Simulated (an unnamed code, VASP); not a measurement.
# Cross-check of GaN between VASP and the unnamed code, part 2 of 2

Aim: how closely do two programs agree when they are given the same cell, functional and k mesh? The cell is taken from a series of runs on this material, whose earlier steps may have relaxed, scaled, displaced or heated it; both programs get it as it stands.

VASP 6.6.1 and the unnamed code.

So far: The structure; VASP: G0W0 gap, LDA.

## 3. The unnamed code: G0W0 gap, LDA

Level of this step: the unnamed code beside VASP: G0W0 on Kohn-Sham DFT, plane waves, LDA (unnamed code).

The unnamed code runs on its default PAW (the set named soft_2) files.

The same cell, functional (in two slightly different forms) and mesh now go to the unnamed code, which takes its cutoff from its data sets.

Input file input.yaml:

```yaml
crystal:
  lattice:
    - [-1.6253348712, -2.2985706239, 1.5796693596]
    - [1.6253348712, -2.2985706239, 1.5796693596]
    - [0.0, -3.4e-09, 3.159338724]
  atoms:
    - { symbol: Ga, position: [-0.0015944492, -0.0015944492, 0.0015944492] }
    - { symbol: "N", position: [0.2515944492, 0.2515944492, 0.2484055508] }
kpoints:
  mp_grid: { grid: [8, 8, 8] }
hamiltonian:
  xc: lda
scf:
  occupations: { method: fixed }
gw:
  n_empty_bands: 98
  ecut_chi: 150.0
  qp_bands: [v3, c1]
  screening: { model: contour_deformation }
```

On the command line:

```sh
> dft run input.yaml --threads 14 --pin off --max-ram 73728MiB --backend cpu --events-out ev --progress --plain --runs-dir out
```

Numbers of over 12 decimals in the logs are rounded to 6 here.

Log:

```text
Engine: dft, aarch64-unknown-linux-gnu
Pseudopotentials: kind: paw
Pseudopotential: Ga, paw, valence charge 13, recommended cutoff 420 eV (normal), Ga.paw
Pseudopotential: N, paw, valence charge 5, recommended cutoff 420 eV (normal), N.paw
Functional definition: SPW92
  exchange = slater_x
  correlation = pw_c
Crystal: 2 atoms, lattice volume = 23.606 Å³
Basis set: ecut = 420 eV, 463 PW (Γ)
Bands: 13, of which v1, the nominal top of the filled ones, is band 9 counted from 1 (8 counted from 0)
Symmetry: 4 space group operations
Space group: Imm2 (ITA 44), of the structure as read, at distance tolerance 2.9e-5 Å
k-points: 95 of 512 (time reversal used)
Non-local potential: Ga, projectors of the file, l = 0: 2, l = 1: 2, l = 2: 3, l = 3: 1
Non-local potential: N, projectors of the file, l = 0: 2, l = 1: 2, l = 2: 1
PAW form: soft (Blöchl's): semilocal exchange-correlation on the pseudo side does not see the compensation charge
PAW frozen core: Ga, regenerated for the run's functional, and the local potential with it (the file was generated under x = pbe(κ = 0.804, μ = 0.219515), c = pbe(β = 0.066725))
PAW frozen core: N, regenerated for the run's functional, and the local potential with it (the file was generated under x = pbe(κ = 0.804, μ = 0.219515), c = pbe(β = 0.066725))
PAW one-centre angular grid: Ga, 590 points (default); XC on 64 Gauss nodes
PAW one-centre angular grid: N, 110 points (default); XC on 64 Gauss nodes
Initial density: superposition of atomic densities (neutral atoms: chi_scale 0, normalization atom), corrected by the library's trained network
Initial wavefunctions: pseudopotential atomic-orbital guess
Functional: x = slater, c = lda
SCF iter   1: F=—  HF=-4082.027942 eV  |F-HF|=—  |Δ(HF+E_count)|=         —  Δρ=1.35e-2  dr2=4.19e-2  ethr=1.77e-3  ⟨swp⟩=4.3  Hψ=5667  notcnv=0  defer=150
preconditioner: auto → none  [insulator: Δε(μ)=1.293 eV  Ē_g=18.388 eV  n_scr=8 (ndim 8)  ℏωp=32.4 eV  f_vac=0.002  ε∞_Penn≈4.1]
SCF iter   2: F=—  HF=-4082.018547 eV  |F-HF|=—  |Δ(HF+E_count)|=   9.40e-3  Δρ=7.16e-3  dr2=9.02e-3  ethr=2.33e-4  ⟨swp⟩=2.3  Hψ=2504  notcnv=0  defer=190
SCF iter   3: F=—  HF=-4082.015886 eV  |F-HF|=—  |Δ(HF+E_count)|=   2.66e-3  Δρ=1.73e-3  dr2=2.89e-4  ethr=5.01e-5  ⟨swp⟩=2.1  Hψ=1690  notcnv=0  defer=190
SCF iter   4: F=—  HF=-4082.015773 eV  |F-HF|=—  |Δ(HF+E_count)|=   1.13e-4  Δρ=6.02e-4  dr2=2.71e-5  ethr=1.60e-6  ⟨swp⟩=2.9  Hψ=2210  notcnv=0  defer=184
SCF iter   5: F=—  HF=-4082.015758 eV  |F-HF|=—  |Δ(HF+E_count)|=   1.58e-5  Δρ=3.51e-5  dr2=1.53e-7  ethr=1.50e-7  ⟨swp⟩=2.1  Hψ=2016  notcnv=0
SCF iter   6: F=-4082.015758 eV  HF=-4082.015758 eV  |F-HF|=4.02e-9  |Δ(HF+E_count)|=   7.91e-9  Δρ=8.43e-6  dr2=8.49e-9  ethr=5.56e-10  ⟨swp⟩=4.1  Hψ=4521  notcnv=0
SCF 1 converged in 6 iterations: F = -4082.015758 eV  dr2 = 8.49e-9
  greatest PAW one-centre occupation: 0.995 electrons in one spin orbital (limit 2), on the Ga atom at site 0 (counted from 0), in its partial waves of l = 2
NSCF: frozen V_eff on 95 k-points
G₀W₀ screening: q 1/95
[... further progress lines ...]
NSCF: frozen V_eff on 1 k-points
NSCF: frozen V_eff on 1 k-points
SCF converged after 6 iterations
Free energy (F): -4082.015758 eV
Harris-Foulkes:  -4082.015758 eV  (|F-HF|=4.02e-9)
Internal energy: -4082.015758 eV  (E = F + TS)
E sigma→0 (E₀):  -4082.015758 eV
Fermi energy:    8.928356 eV
--- Per-component energies (eV) ---
  E_band       = -20.516423
  E_kinetic    = 245.222170
  E_local      = -1977.405852  (includes V_loc(G=0)·N_el)
  E_nonlocal   = 477.352204
  E_hartree    = 904.384531
  E_xc         = -127.180594
  E_vxc        = -133.361395  (∫ρ·V_xc dr)
  E_paw        = -2035.039275  (= ΣΔE_a)
  E_vpaw       = -441.092463  (= ΣTr[D̂ρ^β])
  E_aug_tail   = 0.000058  (compensation charges beyond the density's cutoff)
  E_ewald      = -1571.157523
  E_core_change = 1.808524  (= ΣΔE_core)
  E_smearing   = -0.000000  (= −TS)
  E_closure    = -0.000000  (closes the sum)
  Σ components = -4082.015758   (vs F -4082.015758, Δ=0.00e0)
--- Band table (eV; the first three rows and the last of 95) ---
  k-point 0: bands = [... 5 lower, -4.4562, 8.7588, 8.7688, 8.9284, 10.3332, 18.4181, 18.7912, 19.0559]
  k-point 1: bands = [... 5 lower, -4.4580, 7.3557, 8.6002, 8.6529, 11.4675, 18.1874, 18.6902, 19.0754]
  k-point 2: bands = [... 5 lower, -4.3116, 5.0865, 8.2547, 8.2731, 12.5629, 17.3277, 19.0282, 19.1837]
  k-point 94: bands = [... 5 lower, -2.6135, 2.6293, 6.0786, 6.4584, 12.0878, 15.3045, 19.9820, 22.1545]
--- G₀W₀: contour deformation, 7 samples at zero and on the imaginary axis and 3 off it, 512 q-points, 98 empty bands' worth ---
[...]
68     9      7.8849   -22.5424     3.1068   -18.9192  0.7580     7.3635     7.3685  root
    68    10     13.9127   -10.7629    -4.7323   -16.3828  0.7748    14.8190    14.8003  root
    69     7      6.0710   -22.4880     3.3145   -18.5757  0.7461     5.4642     5.4733  root
    69     8      7.7265   -22.3373     3.0275   -18.7883  0.7591     7.1997     7.2050  root
    69     9      8.7349   -23.3263     2.9391   -19.9374  0.7607     8.2817     8.2851  root
    69    10     12.5876   -11.9392    -4.1376   -16.8932  0.7813    13.4170    13.4040  root
    70     7      3.2912   -21.7069     4.3282   -16.7332  0.7156     2.6371     2.6458  root
    70     8      6.0283   -21.1439     3.3933   -17.1461  0.7460     5.4143     5.4239  root
    70     9      7.3003   -21.9818     3.1638   -18.2690  0.7562     6.7452     6.7514  root
    70    10     14.6002   -10.3110    -4.9385   -16.1724  0.7781    15.5450    15.5231  root
    71     7      2.5316   -20.2721     4.4044   -15.2792  0.7111     1.9353     1.9432  root
    71     8      5.8775   -21.2409     3.4256   -17.2067  0.7448     5.2588     5.2690  root
    71     9      7.0372   -21.7123     3.2234   -17.9228  0.7548     6.4644     6.4711  root
    71    10     14.9356   -10.7150    -5.0227   -16.7462  0.7826    15.9716    15.9440  root
    72     7      5.3353   -23.3656     3.7130   -19.0126  0.7351     4.6881     4.6953  root
    72     8      7.2686   -21.9431     3.1497   -18.2405  0.7557     6.7094     6.7158  root
    72     9      7.5744   -22.2092     3.1930   -18.4735  0.7562     7.0257     7.0317  root
    72    10     13.1589   -10.2156    -4.3879   -15.3770  0.7858    13.9442    13.9325  root
    73     7      3.5664   -22.0418     4.2819   -17.1067  0.7197     2.9035     2.9132  root
    73     8      5.5921   -20.8601     3.5140   -16.7227  0.7406     4.9569     4.9687  root
    73     9      7.7765   -22.3399     3.0451   -18.7847  0.7582     7.2617     7.2665  root
    73    10     14.8468   -10.8522    -5.1649   -17.0527  0.7732    15.9143    15.8824  root
    74     7      2.7828   -20.5254     4.3284   -15.6087  0.7160     2.1873     2.1946  root
    74     8      5.1849   -20.9010     3.6636   -16.5963  0.7348     4.5301     4.5437  root
[...]
93     7      2.8991   -21.0918     4.2413   -16.2823  0.7128     2.3255     2.3310  root
    93     8      4.6007   -19.9341     3.7653   -15.5073  0.7275     3.9234     3.9392  root
    93     9      6.9420   -21.5649     3.3248   -17.6684  0.7523     6.3634     6.3704  root
    93    10     13.9107    -8.7990    -4.4111   -13.8606  0.8031    14.5692    14.5612  root
    94     7      2.6293   -21.9049     4.4714   -16.8168  0.7091     2.0034     2.0128  root
    94     8      6.0786   -20.7877     3.3990   -16.7880  0.7473     5.4695     5.4780  root
    94     9      6.4584   -21.1021     3.4209   -17.0887  0.7487     5.8581     5.8660  root
    94    10     12.0878    -8.6086    -4.0211   -13.1555  0.8153    12.6178    12.6135  root
```

The job ended after 4.9 min (14 threads of Arm Neoverse V2, shared host; peak memory 0.76 GiB).

## 4. Differences

Known differences besides the potentials themselves: the two LDA forms differ slightly; fixed occupations in the unnamed code, narrow Gaussian smearing in VASP; the cutoff is 420 eV in the unnamed code and 450 eV in VASP; VASP's log shows a relativistic correction to its local exchange, the unnamed code's none; the unnamed code integrates over frequency by contour deformation, VASP on a grid of NOMEGA points. Total energies have different zeros and are not compared.

Compared:

| quantity | unnamed code | VASP | difference |
| --- | --- | --- | --- |
| G0W0 gap on the mesh (eV) | 2.49 | 2.53 | -0.04 |
| Kohn-Sham gap under it (eV) | 1.40 | 1.42 | -0.02 |

## 5. Results

```json
{
  "difference in G0W0 gap on the mesh (G0W0 gap, LDA)": "-0.040 eV"
}
```

In words: The difference in G0W0 gap on the mesh is -0.040 eV (G0W0 gap, LDA). How closely two codes agree says nothing of how well the functional describes the real material.

[Lines on the potential files, build, host, timing and source positions are cut from VASP's logs without a mark.]

[Logs are printed without paths, hosts, clocks, repeated set-up lines and the standing remarks that a program may print on its own settings, such as how far it seeks lower states.]

[Hosts, paths, dates, database ids (printed as entryN), source tags and the programs' standing remarks are cut or masked in the printed files.]
